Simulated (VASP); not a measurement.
# Ba4Ti4SO11 (a cell with a defect) in VASP: single point with PBE

Aim: the single point of Ba4Ti4SO11 (a cell with a defect) with PBE.

All numbers are computed with VASP 6.6.1; they aren't measurements. Logs are shortened: lines on timing, memory, paths and dates and some standing lists are left out, and cuts for length are marked.

## (1) The cell of the first run

The cell holds a defect, 20 atoms: a = 6.939 Å, b = 6.939 Å, c = 6.939 Å, α = 109.47°, β = 109.47°, γ = 109.47°.

## (2) Single point, PBE

The input, INCAR:

```
PREC = Accurate
ENCUT = 1000
EDIFF = 1E-6
ISMEAR = -1
SIGMA = 0.01
LREAL = Auto
LASPH = True
NELM = 120
ALGO = Normal
ISIF = 2
LWAVE = False
LCHARG = False
GGA = PE
NBANDS = 96
GGA_COMPAT = False
```

The input, KPOINTS:

```
Automatic mesh
0
Gamma
  3 3 3
```

The input, POSCAR:

```
Ba4Ti4SO11
1.0
   -4.0060000000      4.0060000000      4.0060000000
    4.0060000000     -4.0060000000      4.0060000000
    4.0060000000      4.0060000000     -4.0060000000
Ba Ti S O
4 4 1 11
Direct
    0.5065045304      0.5032522652      0.5032522652
    0.0000000000     -0.0032522652      0.5032522652
    0.0000000000      0.5032522652     -0.0032522652
    0.4934954696     -0.0032522652     -0.0032522652
    0.0000000000     -0.0213707283     -0.0213707283
    0.5000000000      0.5000000000      0.0000000000
    0.5000000000      0.0000000000      0.5000000000
    0.0000000000      0.5213707283      0.5213707283
    0.0000000000      0.2500000000      0.2500000000
    0.5000000000      0.7500000000      0.2500000000
    0.5000000000      0.2500000000      0.7500000000
    0.0000000000      0.7500000000      0.7500000000
    0.2509854832     -0.0112672677      0.2397182155
    0.7490145168      0.5112672677      0.2602817845
    0.7490145168     -0.0112672677      0.7377472491
    0.2509854832      0.5112672677      0.7622527509
    0.2509854832      0.2397182155     -0.0112672677
    0.7490145168      0.7377472491     -0.0112672677
    0.7490145168      0.2602817845      0.5112672677
    0.2509854832      0.7622527509      0.5112672677
```

Potentials or basis: VASP PAW PBE potentials, release 64 (Ba_sv, Ti_sv, S, O_h).

Command:

```bash
> cat potpaw_PBE.64/Ba_sv/POTCAR potpaw_PBE.64/Ti_sv/POTCAR potpaw_PBE.64/S/POTCAR potpaw_PBE.64/O_h/POTCAR > POTCAR
> mpirun -np 1 vasp_std > vasp.out
```

OUTCAR:

```text
PREC = Accurate
   ENCUT = 1000
   EDIFF = 1E-6
   ISMEAR = -1
   LREAL = Auto
   LASPH = True
   NELM = 120
   ISIF = 2
   GGA = PE

 ion  position               nearest neighbor table
   1  0.507  0.503  0.503-  14 2.75  19 2.75  18 2.75  15 2.75  12 2.80  11 2.83  10 2.83   9 2.87
                            13 2.92  17 2.92  20 2.92  16 2.92   8 3.34   5 3.34   6 3.47   7 3.47
   2  0.000  0.997  0.503-  14 2.75  15 2.75  17 2.75  20 2.75  12 2.80  11 2.83  10 2.83   9 2.87
                            19 2.92  13 2.92  18 2.92  16 2.92   8 3.34   5 3.34   7 3.47   7 3.47
   3  0.000  0.503  0.997-  13 2.75  16 2.75  18 2.75  19 2.75  12 2.80  11 2.83  10 2.83   9 2.87
                            14 2.92  20 2.92  15 2.92  17 2.92   8 3.34   5 3.34   6 3.47   6 3.47
   4  0.493  0.997  0.997-  13 2.75  17 2.75  16 2.75  20 2.75  12 2.80  11 2.83  10 2.83   9 2.87
                            19 2.92  14 2.92  18 2.92  15 2.92   5 3.34   8 3.34   6 3.47   7 3.47
   5  0.000  0.979  0.979-  12 1.83  13 2.01  15 2.01  17 2.01  18 2.01   9 2.17   4 3.34   1 3.34
                             3 3.34   2 3.34   3 3.60   2 3.60   1 3.60   4 3.60
   6  0.500  0.500  0.000-  14 2.00  16 2.00  17 2.00  18 2.00  10 2.00  11 2.00   1 3.47   4 3.47
                             3 3.47   2 3.47   3 3.47   2 3.47   4 3.47   1 3.47
   7  0.500  0.000  0.500-  13 2.00  15 2.00  19 2.00  20 2.00  10 2.00  11 2.00   1 3.47   4 3.47
                             2 3.47   3 3.47   2 3.47   3 3.47   1 3.47   4 3.47
   8  0.000  0.521  0.521-  12 1.83  14 2.01  16 2.01  19 2.01  20 2.01   9 2.17   1 3.34   4 3.34
                             3 3.34   2 3.34   3 3.60   2 3.60   4 3.60   1 3.60
   9  0.000  0.250  0.250-   5 2.17   8 2.17   2 2.87   3 2.87   1 2.87   4 2.87
  10  0.500  0.750  0.250-   6 2.00   7 2.00   2 2.83   3 2.83   4 2.83   1 2.83
  11  0.500  0.250  0.750-   6 2.00   7 2.00   3 2.83   2 2.83   4 2.83   1 2.83
  12  0.000  0.750  0.750-   5 1.83   8 1.83   1 2.80   4 2.80   3 2.80   2 2.80
  13  0.251  0.989  0.240-   7 2.00   5 2.01   4 2.75   3 2.75   1 2.92   2 2.92
  14  0.749  0.511  0.260-   6 2.00   8 2.01   1 2.75   2 2.75   4 2.92   3 2.92
  15  0.749  0.989  0.738-   7 2.00   5 2.01   1 2.75   2 2.75   3 2.92   4 2.92
  16  0.251  0.511  0.762-   6 2.00   8 2.01   3 2.75   4 2.75   2 2.92   1 2.92
  17  0.251  0.240  0.989-   6 2.00   5 2.01   4 2.75   2 2.75   1 2.92   3 2.92
  18  0.749  0.738  0.989-   6 2.00   5 2.01   1 2.75   3 2.75   2 2.92   4 2.92
  19  0.749  0.260  0.511-   7 2.00   8 2.01   1 2.75   3 2.75   4 2.92   2 2.92
  20  0.251  0.762  0.511-   7 2.00   8 2.01   2 2.75   4 2.75   3 2.92   1 2.92

  LATTYP: Found a body centered cubic cell.
 ALAT       =     8.0120000000

  Lattice vectors:

 A1 = (  -4.0060000000,   4.0060000000,   4.0060000000)
 A2 = (   4.0060000000,  -4.0060000000,   4.0060000000)
 A3 = (   4.0060000000,   4.0060000000,  -4.0060000000)

Analysis of symmetry for initial positions (statically):
=====================================================================
 Subroutine PRICEL returns:
 Original cell was already a primitive cell.

[... 155 lines left out ...]
   ISMEAR =    -1;   SIGMA  =   0.01  broadening in eV -4-tet -1-fermi 0-gaus
   EFERMI_NEDOS =   21; number of points for ismear=-14 and -15
   IALGO  =     38    algorithm
   IMIX   =      4    mixing-type and parameters
     AMIX     =   0.40;   BMIX     =  1.00
     AMIX_MAG =   1.60;   BMIX_MAG =  1.00
  volume/ion in A,a.u.               =      12.86        86.77
  Fermi-wavevector in a.u.,A,eV,Ry     =   1.397603  2.641087 26.576187  1.953295
  Thomas-Fermi vector in A             =   2.520843
   LORBIT       =      0    0 simple, 1 ext, 2 COOP (PROOUT), +10 PAW based schemes
   GGA     = PE    functional components
   LHFCALC =     F    Hartree Fock is set to
   AEXX    =    0.0000 exact exchange contribution
   IVDW    =     0    specifies the selected vdW correction
   LEPSILON=     F    determine dielectric tensor
   LRPA    =     F    only Hartree local field effects (RPA)
 non-spin polarized calculation
  energy-cutoff  :     1000.00
  volume of cell :      257.15
 maximum number of plane-waves:     18533
   NGX = 35   NGY = 35   NGZ = 35

 number of electron     160.0000000 magnetization

 Free energy of the ion-electron system (eV)
  ---------------------------------------------------
  ext. energy  EPLUGINS =         0.00000000
  ---------------------------------------------------
  free energy    TOTEN  =      -153.93519747 eV

  energy without entropy =     -153.93519747  energy(sigma->0) =     -153.93519747

 E-fermi :   5.3473     XC(G=0): -11.3739

 val. band max:        5.0690500855   @ k =   0.0000   0.0000   0.0000
 cond. band min:       6.2177343238   @ k =   0.0000   0.0000   0.0000
 fundamental gap:      1.1486842383
 Fermi energy:         5.3473176498

 k-point     1 :       0.0000    0.0000    0.0000
  band No.  band energies     occupation
      1     -51.9487      2.00000
      2     -51.9477      2.00000
      3     -51.8449      2.00000
      4     -51.8425      2.00000
      5     -28.3478      2.00000
      6     -28.2527      2.00000
[... 559 lines left out ...]
     91       8.6418      0.00000
     92       8.7975      0.00000
 [bands above 92 left out]

------------------------ aborting loop because EDIFF is reached ----------------------------------------

  FORCE on cell =-STRESS in cart. coord.  units (eV):
  Direction    XX          YY          ZZ          XY          YZ          ZX
  --------------------------------------------------------------------------------------
  -------------------------------------------------------------------------------------
  Total       35.4914394     15.4268068     15.4268068      0.0000000      0.0000000      0.0000000
  in kB      221.1267941     96.1155815     96.1155815      0.0000000      0.0000000      0.0000000
  external PRESSURE =     137.7859857 kB  Pullay stress =       0.0000000 kB

 VOLUME and BASIS-vectors are now :
 -----------------------------------------------------------------------------
  energy-cutoff  :     1000.00
  volume of cell :      257.15
      direct lattice vectors                 reciprocal lattice vectors
    -4.006000000  4.006000000  4.006000000     0.000000000  0.124812781  0.124812781
     4.006000000 -4.006000000  4.006000000     0.124812781  0.000000000  0.124812781
     4.006000000  4.006000000 -4.006000000     0.124812781  0.124812781  0.000000000

 POSITION                                       TOTAL-FORCE (eV/Angst)
 -----------------------------------------------------------------------------------
      2.00300      2.02906      2.02906        -0.000000     -0.008000     -0.008000
      6.00900     -1.97694      1.97694        -0.000000     -0.008000      0.008000
      6.00900      1.97694     -1.97694        -0.000000      0.008000     -0.008000
      6.00900      1.97694      1.97694        -0.000000      0.008000      0.008000
      7.84078      0.00000      0.00000         0.042675      0.000000      0.000000
      0.00000      0.00000      4.00600        -0.000000      0.000000      0.000000
[... 12 lines left out ...]
      0.09027      4.00600      1.99510        -0.041801      0.000000      0.000742
      4.09627      0.00000      2.01090        -0.041801     -0.000000     -0.000742
 -----------------------------------------------------------------------------------
    total drift:                               -0.000000     -0.000000      0.000000

  FREE ENERGIE OF THE ION-ELECTRON SYSTEM (eV)
  ---------------------------------------------------
  free  energy   TOTEN  =      -153.9351974664 eV

  energy  without entropy=     -153.9351974664  energy(sigma->0) =     -153.93519747
```

OSZICAR:

```text
N       E                     dE             d eps       ncg     rms          rms(c)
DAV:   1     0.295714954082E+04    0.29571E+04   -0.11203E+05  1152   0.291E+03
DAV:   2     0.544741710034E+03   -0.24124E+04   -0.23097E+04  1160   0.720E+02
DAV:   3    -0.109671169794E+03   -0.65441E+03   -0.60711E+03  1720   0.283E+02
DAV:   4    -0.191060153877E+03   -0.81389E+02   -0.80777E+02  1608   0.991E+01
DAV:   5    -0.194771702937E+03   -0.37115E+01   -0.37061E+01  1816   0.205E+01    0.477E+01
DAV:   6    -0.152427051834E+03    0.42345E+02   -0.23082E+02  1744   0.772E+01    0.199E+01
DAV:   7    -0.154354956497E+03   -0.19279E+01   -0.50491E+01  1640   0.268E+01    0.136E+01
DAV:   8    -0.153840090173E+03    0.51487E+00   -0.50959E+00  1616   0.111E+01    0.606E+00
DAV:   9    -0.153952720069E+03   -0.11263E+00   -0.11258E+00  1544   0.405E+00    0.230E+00
DAV:  10    -0.153951302144E+03    0.14179E-02   -0.31116E-01  1568   0.219E+00    0.121E+00
DAV:  11    -0.153934644727E+03    0.16657E-01   -0.53114E-02  1560   0.129E+00    0.379E-01
DAV:  12    -0.153935040959E+03   -0.39623E-03   -0.11004E-02  1672   0.398E-01    0.189E-01
DAV:  13    -0.153935118361E+03   -0.77402E-04   -0.15168E-03  1576   0.232E-01    0.110E-01
DAV:  14    -0.153935195428E+03   -0.77067E-04   -0.58802E-04  1520   0.110E-01    0.517E-02
DAV:  15    -0.153935219981E+03   -0.24553E-04   -0.23618E-04  1624   0.851E-02    0.492E-02
DAV:  16    -0.153935193467E+03    0.26514E-04   -0.12368E-04  1608   0.522E-02    0.837E-03
DAV:  17    -0.153935198072E+03   -0.46050E-05   -0.15868E-05  1456   0.206E-02    0.117E-02
DAV:  18    -0.153935197466E+03    0.60525E-06   -0.36162E-06  1152   0.963E-03
   1 F= -.15393520E+03 E0= -.15393520E+03  d E =-.351145E-13
```

Run time: 13 min. Hardware: 1 thread of Intel Xeon Platinum 8559C (Emerald Rapids), shared host; peak memory 0.9 GiB.

Results:

```
Free energy            : -153.9352 eV
Pressure               : 13.8 GPa
Largest force          : 0.043 eV/Å
Band gap on the k mesh : 1.15 eV
```

Forces on the atoms (eV/Å):
```
Ba   0.000 -0.008 -0.008
Ba   0.000 -0.008  0.008
Ba   0.000  0.008 -0.008
Ba   0.000  0.008  0.008
Ti   0.043  0.000  0.000
Ti   0.000  0.000  0.000
Ti   0.000  0.000  0.000
Ti  -0.043  0.000  0.000
S    0.000  0.000  0.000
O    0.000  0.000  0.000
O    0.000  0.000  0.000
O    0.000  0.000  0.000
O    0.042 -0.001  0.000
O   -0.042  0.001  0.000
O    0.042  0.001  0.000
O   -0.042 -0.001  0.000
O    0.042  0.000 -0.001
O    0.042  0.000  0.001
O   -0.042  0.000  0.001
O   -0.042  0.000 -0.001
```

Stress tensor (GPa, compression positive):
```
22.11  0.00  0.00
 0.00  9.61  0.00
 0.00  0.00  9.61
```

Caveat: spin-orbit coupling is left out, which moves the levels of the heavy elements.

Follow-up:

A setting needs another look in the VASP run above. LREAL = Auto evaluates the projectors on a real-space grid. That approximation is meant to save time in large cells, and LREAL = .FALSE. avoids its error.

So the calculation was run again with this line in the INCAR, all else as before:

```
LREAL = .FALSE.
```

|  | first run | second run |
| --- | --- | --- |
| energy per atom, σ → 0 (eV) | -7.6968 | -7.6937 |
| pressure (GPa) | 13.78 | 14.36 |
| gap on the k mesh (eV) | 1.15 | 1.15 |
| largest force on an atom (eV/Å) | 0.043 | 0.060 |

With the change the pressure rises by 0.58 GPa and the energy per atom rises by 0.0031 eV. As far as this setting goes, the second run's values are the better ones. The other settings and the input cell are as before, and weren't tested.

Both runs used VASP 6.6.1, the later one in a build with local bug fixes that don't change this comparison. The second took 28 min on one core of an Intel Xeon Platinum 8375C, on a shared host.
